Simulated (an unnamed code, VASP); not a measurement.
## K2RbCoF6 in two plane-wave programs

One calculation is typed for both programs; each brings its own data sets. How far apart do they land? The cell is taken from a series of runs on this material, whose earlier steps may have relaxed, scaled, displaced or heated it; both programs get it as it stands.

Main program and level: unnamed code; plane waves, with VASP 6.6.1 beside it; G0W0 gap at PBE, DFT+U.

In doubt: one-shot GW on d or f shells is unsure (step 3), so the values of those runs are not to be relied on.

## 1. Set-up

It takes space group Fm-3m (No. 225, cubic). The conventional cell has a = 8.955 Å, b = 8.955 Å, c = 8.955 Å, α = 90.00°, β = 90.00°, γ = 90.00°. Nearest to K lie 12 F at 3.19 Å. Nearest to Rb lie 6 F at 2.61 Å. Nearest to Co lie 6 F at 1.87 Å. Nearest to F lie 1 Co at 1.87 Å and 1 Rb at 2.61 Å and 4 K at 3.19 Å. Farther neighbours and most contacts between anions are not listed.

As a file:

```cif
data_structure
_symmetry_space_group_name_H-M 'Fm-3m'
_symmetry_Int_Tables_number 225
_cell_length_a 8.9547
_cell_length_b 8.9547
_cell_length_c 8.9547
_cell_angle_alpha 90.000
_cell_angle_beta 90.000
_cell_angle_gamma 90.000
_cell_volume 718.06
loop_
_atom_site_label
_atom_site_type_symbol
_atom_site_symmetry_multiplicity
_atom_site_Wyckoff_symbol
_atom_site_fract_x
_atom_site_fract_y
_atom_site_fract_z
_atom_site_occupancy
K1 K 8 c 0.25000 0.25000 0.75000 1
Rb1 Rb 4 b 0.50000 0.00000 0.00000 1
Co1 Co 4 a 0.00000 0.00000 0.00000 1
F1 F 24 e 0.20874 0.00000 0.00000 1
```

## 2. VASP: G0W0 gap, PBE, DFT+U

Quasiparticle shifts depend on high empty states and on the cores, so they are the hardest test of two PAW sets.

Lines of VASP's logs that name or quote its potential files are left out.

The run reads the wave functions of an earlier VASP run, which isn't shown here.

INCAR

```
SYSTEM = K2RbCoF6
PREC = Accurate
ENCUT = 520
ISMEAR = 0
SIGMA = 0.01
LREAL = .FALSE.
GGA = PE
NBANDS = 791
LASPH = .TRUE.
LMAXMIX = 4
ALGO = EVGW0
NELMGW = 1
ENCUTGW = 150
NOMEGA = 64
PRECFOCK = Fast
NBANDSGW = 51
LWAVE = .FALSE.
LCHARG = .FALSE.
```

POSCAR

```
K2RbCoF6
1.0
    0.0000000000      4.4773684629      4.4773684629
    4.4773684629      0.0000000000      4.4773684629
    4.4773684629      4.4773684629      0.0000000000
K Rb Co F
2 1 1 6
Direct
    0.7500000000      0.7500000000      0.7500000000
    0.2500000000      0.2500000000      0.2500000000
    0.5000000000      0.5000000000      0.5000000000
    0.0000000000      0.0000000000      0.0000000000
    0.7912580000      0.2087420000      0.2087420000
    0.2087420000      0.2087420000      0.7912580000
    0.2087420000      0.7912580000      0.7912580000
    0.2087420000      0.7912580000      0.2087420000
    0.7912580000      0.2087420000      0.7912580000
    0.7912580000      0.7912580000      0.2087420000
```

KPOINTS

```
Automatic mesh
0
Gamma
2 2 2
0 0 0
```

Potentials, in the order of the species: K_sv_GW, Rb_sv_GW, Co_sv_GW and F_GW (PBE family, release 64).

Run with:

```sh
> export OMP_NUM_THREADS=3
> mpirun -np 1 vasp_std
```

Numbers of over 12 decimals in the logs are rounded to 6 here.

What it wrote:

```text
[banner, memory and clock lines left out]
running    1 mpi-ranks, on    1 nodes
 distrk:  each k-point on    1 cores,    1 groups
 distr:  one band on    1 cores,    1 groups
 Offloading initialized ...    1 GPUs detected
 POSCAR found type information on POSCAR K RbCoF
 POSCAR found :  4 types and      10 ions
|                                                                             |
|           W    W    AA    RRRRR   N    N  II  N    N   GGGG   !!!           |
|           W    W   A  A   R    R  NN   N  II  NN   N  G    G  !!!           |
|           W    W  A    A  R    R  N N  N  II  N N  N  G       !!!           |
|           W WW W  AAAAAA  RRRRR   N  N N  II  N  N N  G  GGG   !            |
|           WW  WW  A    A  R   R   N   NN  II  N   NN  G    G                |
|           W    W  A    A  R    R  N    N  II  N    N   GGGG   !!!           |
|                                                                             |
|     The default for ENCUTGWSOFT is different in this version of VASP.       |
|     please manually set ENCUTGWSOFT =150 in the INCAR file.                 |
|                                                                             |

 LDA part: xc-table for (Slater+PW92), standard interpolation
 found WAVECAR, reading the header
 POSCAR, INCAR and KPOINTS ok, starting setup
 FFT: planning ... GRIDC
 FFT: planning ... GRID_SOFT
 FFT: planning ... GRID
 reading WAVECAR
 the WAVECAR file was read successfully
 initial charge from wavefunction

 The Fermi energy was updated, please check that it is located mid-gap
 values below the HOMO (VB) or above the LUMO (CB) will cause erroneous energies
 E-fermi :   1.8730

 calculate exact exchange contribution
 the WAVEDER file was read successfully
energies w=
    0.000    0.000    1.123    0.000    2.243    0.000    3.359    0.000
    4.468    0.000    5.568    0.000    6.656    0.000    7.733    0.000
    8.797    0.000    9.847    0.000   10.883    0.000   11.905    0.000
   12.913    0.000   13.908    0.000   14.890    0.000   15.861    0.000
   16.822    0.000   17.773    0.000   18.717    0.000   19.655    0.000
   20.589    0.000   21.521    0.000   22.451    0.000   23.384    0.000
   24.320    0.000   25.261    0.000   26.211    0.000   27.172    0.000
   28.147    0.000   29.137    0.000   30.148    0.000   31.181    0.000
   32.241    0.000   33.331    0.000   34.457    0.000   35.622    0.000
   36.834    0.000   38.098    0.000   39.420    0.000   40.810    0.000
   42.277    0.000   43.831    0.000   45.484    0.000   47.251    0.000
   49.150    0.000   51.199    0.000   53.423    0.000   55.852    0.000
   58.520    0.000   61.471    0.000   64.756    0.000   68.445    0.000
   72.622    0.000   77.395    0.000   82.911    0.000   89.361    0.000
   97.008    0.000  106.223    0.000  117.543    0.000  131.777    0.000
  150.202    0.000  174.964    0.000  209.961    0.000  263.093    0.000
 responsefunction array rank=     754
 LDA part: xc-table for (Slater+PW92), standard interpolation

 allocating  64 responsefunctions rank=   754
 shmem allocating  64 responsefunctions rank=   754
 response function shared by NCSHMEM nodes    1
 Doing            64  frequencies on each core in blocks of            64
NQ=   1    0.0000    0.0000    0.0000,
|.........|.........|.........|.........|.........|.........|.........|.........
 performed        756000 updates of chi_q(r,r)
 total number of BLAS operations       3181.80 Gflops
NQ=   2    0.5000    0.0000    0.0000,
|.........|.........|.........|.........|.........|.........|.........|.........
 performed       1916000 updates of chi_q(r,r)
 total number of BLAS operations       8457.99 Gflops
NQ=   3    0.5000    0.5000    0.0000,
|.........|.........|.........|.........|.........|.........|.........|.........
 performed       2995000 updates of chi_q(r,r)
 total number of BLAS operations      13186.62 Gflops
 resolving degeneracies of screened two electron integrals

 calculate QP shifts <psi_nk| G(iteration)W_0 |psi_nk>: iteration 1
 entering main loop
```

Parts of OUTCAR (step 2):

```text
ion  position               nearest neighbor table
   1  0.750  0.750  0.750-
   2  0.250  0.250  0.250-
   3  0.500  0.500  0.500-   5 2.61   6 2.61   7 2.61   8 2.61   9 2.61  10 2.61
   4  0.000  0.000  0.000-   5 1.87   6 1.87   7 1.87   8 1.87   9 1.87  10 1.87
   5  0.791  0.209  0.209-   4 1.87   3 2.61
   6  0.209  0.209  0.791-   4 1.87   3 2.61
   7  0.209  0.791  0.791-   4 1.87   3 2.61
   8  0.209  0.791  0.209-   4 1.87   3 2.61
   9  0.791  0.209  0.791-   4 1.87   3 2.61
  10  0.791  0.791  0.209-   4 1.87   3 2.61

  LATTYP: Found a face centered cubic cell.
 ALAT       =     8.9547369258

 Subroutine GETGRP returns: Found 48 space group operations
 (whereof 48 operations were pure point group operations)

The static configuration has the point symmetry O_h .

 Found      3 irreducible k-points:

   k-points           NKPTS =      3   k-points in BZ     NKDIM =      8   number of bands    NBANDS=    791

   dimension x,y,z NGX =    48 NGY =   48 NGZ =   48
   dimension x,y,z NGXF=    96 NGYF=   96 NGZF=   96

   ENCUT  =  520.0 eV  38.22 Ry    6.18 a.u.  11.77 11.77 11.77*2*pi/ulx,y,z

   NELECT =      86.0000    total number of electrons

  energy-cutoff  :      520.00
  volume of cell :      179.51
      direct lattice vectors                 reciprocal lattice vectors
     0.000000000  4.477368463  4.477368463    -0.111672739  0.111672739  0.111672739
     4.477368463  0.000000000  4.477368463     0.111672739 -0.111672739  0.111672739
     4.477368463  4.477368463  0.000000000     0.111672739  0.111672739 -0.111672739

 k-points in reciprocal lattice and weights: Automatic mesh
   0.00000000  0.00000000  0.00000000       0.125
   0.50000000  0.00000000  0.00000000       0.500
   0.50000000  0.50000000  0.00000000       0.375

 E-fermi :   1.8730

 QP shifts <psi_nk| G(iteration)W_0 |psi_nk>: iteration 1
 for sc-GW calculations column KS-energies equals QP-energies in previous step
 and V_xc(KS)=  KS-energies - (<T + V_ion + V_H > + <T+V_H+V_ion>^1  + <V_x>^1)
 k-point   1 :       0.0000    0.0000    0.0000
  band No.  KS-energies  QP-energies   sigma(KS)   V_xc(KS)     V^pw_x(r,r')   Z            occupation Imag(sigma)
    ...
     40      -1.1210      -3.2363     -25.3912     -22.5928     -30.6518       0.7559       2.0000       0.4819
     41       0.4723      -0.5800     -29.8910     -28.4305     -36.9352       0.7205       2.0000       0.6147
     42       0.4723      -0.5800     -29.8910     -28.4305     -36.9352       0.7205       2.0000       0.6147
     43       0.4723      -0.5800     -29.8910     -28.4305     -36.9352       0.7205       2.0000       0.6147
     44       3.2322       5.5928     -24.0774     -27.3070     -18.7368       0.7309       0.0000      -0.4096
     45       3.2322       5.5928     -24.0774     -27.3070     -18.7368       0.7309       0.0000      -0.4096
     46       5.0280       6.0328      -6.5866      -7.7335      -3.6931       0.8761       0.0000      -0.2021
     47       8.0109       9.8510      -6.8732      -8.9829      -3.9750       0.8722       0.0000      -0.2223
    ...

 k-point   2 :       0.5000    0.0000    0.0000
  band No.  KS-energies  QP-energies   sigma(KS)   V_xc(KS)     V^pw_x(r,r')   Z            occupation Imag(sigma)
    ...
     40      -1.1863      -3.3160     -25.2340     -22.4155     -30.4775       0.7556       2.0000       0.4844
     41       0.5083      -0.5489     -29.9765     -28.5128     -37.0195       0.7223       2.0000       0.6109
     42       0.5326      -0.5324     -30.0694     -28.6025     -37.1206       0.7261       2.0000       0.6087
     43       0.5326      -0.5324     -30.0694     -28.6025     -37.1206       0.7261       2.0000       0.6087
     44       3.3811       5.7130     -24.4083     -27.6469     -19.1573       0.7200       0.0000      -0.4162
     45       3.3811       5.7130     -24.4083     -27.6469     -19.1573       0.7200       0.0000      -0.4162
     46       6.8304       8.0307      -7.8032      -9.1909      -5.0573       0.8650       0.0000      -0.2177
     47       7.0398       8.2317      -7.3259      -8.6973      -4.4334       0.8692       0.0000      -0.2184
    ...

 k-point   3 :       0.5000    0.5000    0.0000
  band No.  KS-energies  QP-energies   sigma(KS)   V_xc(KS)     V^pw_x(r,r')   Z            occupation Imag(sigma)
    ...
     40      -1.1284      -3.2433     -25.3594     -22.5602     -30.6124       0.7556       2.0000       0.4818
     41       0.4362      -0.6020     -29.7629     -28.3192     -36.8087       0.7192       2.0000       0.6196
     42       0.5732      -0.5002     -30.1841     -28.7117     -37.2353       0.7290       2.0000       0.6049
     43       0.5732      -0.5002     -30.1841     -28.7117     -37.2353       0.7290       2.0000       0.6049
     44       3.1729       5.5073     -23.6780     -26.8559     -18.3263       0.7346       0.0000      -0.4055
     45       3.2419       5.5994     -24.1565     -27.3946     -18.8092       0.7280       0.0000      -0.4110
     46       7.1052       8.4035      -7.7395      -9.2397      -5.0337       0.8654       0.0000      -0.2154
     47       7.6427       9.0952      -8.2013      -9.8876      -5.5192       0.8614       0.0000      -0.2184
    ...
```

This run has no spin polarisation, so a moment on Co, if there is one, isn't seen.

## Rerun on a finer frequency grid

One setting of VASP's run of step 2 needs a second look, although the log doesn't warn of it: the frequency grid. With NOMEGA = 64 and the range left to VASP, the grid reaches 263 eV, and near 10 eV its points lie 1.04 eV apart. Unless CSHIFT is set, fewer frequencies also mean a wider broadening of the response, and a wide broadening shifts the quasiparticle levels.

The rerun takes more frequencies, sets the end of the grid's dense part (OMEGAMAX), and fixes CSHIFT so that grid and broadening can be tested one at a time. After a fresh ground state and empty bands, the GW step runs with these changes:

```diff
-NBANDS = 791
+NBANDS = 792
-NOMEGA = 64
+NOMEGA = 3072
+MAXMEM = 1400
+OMEGAMAX = 30
+CSHIFT = 0.2
```

MAXMEM only caps each rank's memory. NBANDS is rounded up to a multiple of the ranks. Started by `mpirun -np 24 vasp_std`, it gives these band edges in OUTCAR:

```text
 k-point   3 :       0.5000    0.5000    0.0000
  band No.  KS-energies  QP-energies   sigma(KS)   V_xc(KS)     V^pw_x(r,r')   Z            occupation Imag(sigma)
    ...
     43       0.5734      -0.3174     -29.9661     -28.7104     -37.2354       0.7094       2.0000       0.0621
     44       3.1731       5.3998     -23.7848     -26.8545     -18.3259       0.7254       0.0000      -0.0641
```

One finer run alone wouldn't show convergence, so it is part of a series:

| run | NOMEGA | OMEGAMAX (eV) | CSHIFT (eV) | spacing near 10 eV (eV) | gap (eV) |
| --- | --- | --- | --- | --- | --- |
| first run | 64 | default | default | 1.04 | 6.008 |
| the same again | 64 | default | default | 1.04 | 6.007 |
| test | 768 | 30 | 0.4 | 0.07 | 5.728 |
| test | 768 | 30 | 0.2 | 0.07 | 5.762 |
| test | 1536 | 30 | 0.2 | 0.04 | 5.724 |
| rerun | 3072 | 30 | 0.2 | 0.02 | 5.717 |

Doubling the grid from 1536 to 3072 points moves the gap by 7 meV. Halving the broadening from 0.4 to 0.2 eV moves it by 34 meV. That leaves about 0.04 eV of doubt from the frequency integration. The first run was on 1 × NVIDIA H100 80GB HBM3 (shared with other runs) with 1 MPI rank × 3 threads of AMD EPYC 7R13 (Zen 3), shared host. The new runs used another build of VASP 6.6.1, on 24 MPI ranks of AMD EPYC (Zen 3) in a virtual machine, shared host.

The quasiparticle gap on this mesh is 5.72 eV, not 6.01 eV: the first grid put it 0.29 eV (5 %) too high. Anything else that rests on VASP's first quasiparticle levels still carries the first grid's error. Convergence in the bands, the response cutoff and the k mesh is a separate matter, which this test doesn't settle.

[end of part 1 of 2]

[Lines on the potential files, build, host, timing and source positions are cut from VASP's logs without a mark.]

[Logs are printed without paths, hosts, clocks, repeated set-up lines and the standing remarks that a program may print on its own settings, such as how far it seeks lower states.]

[Hosts, paths, dates, database ids (printed as entryN), source tags and the programs' standing remarks are cut or masked in the printed files.]
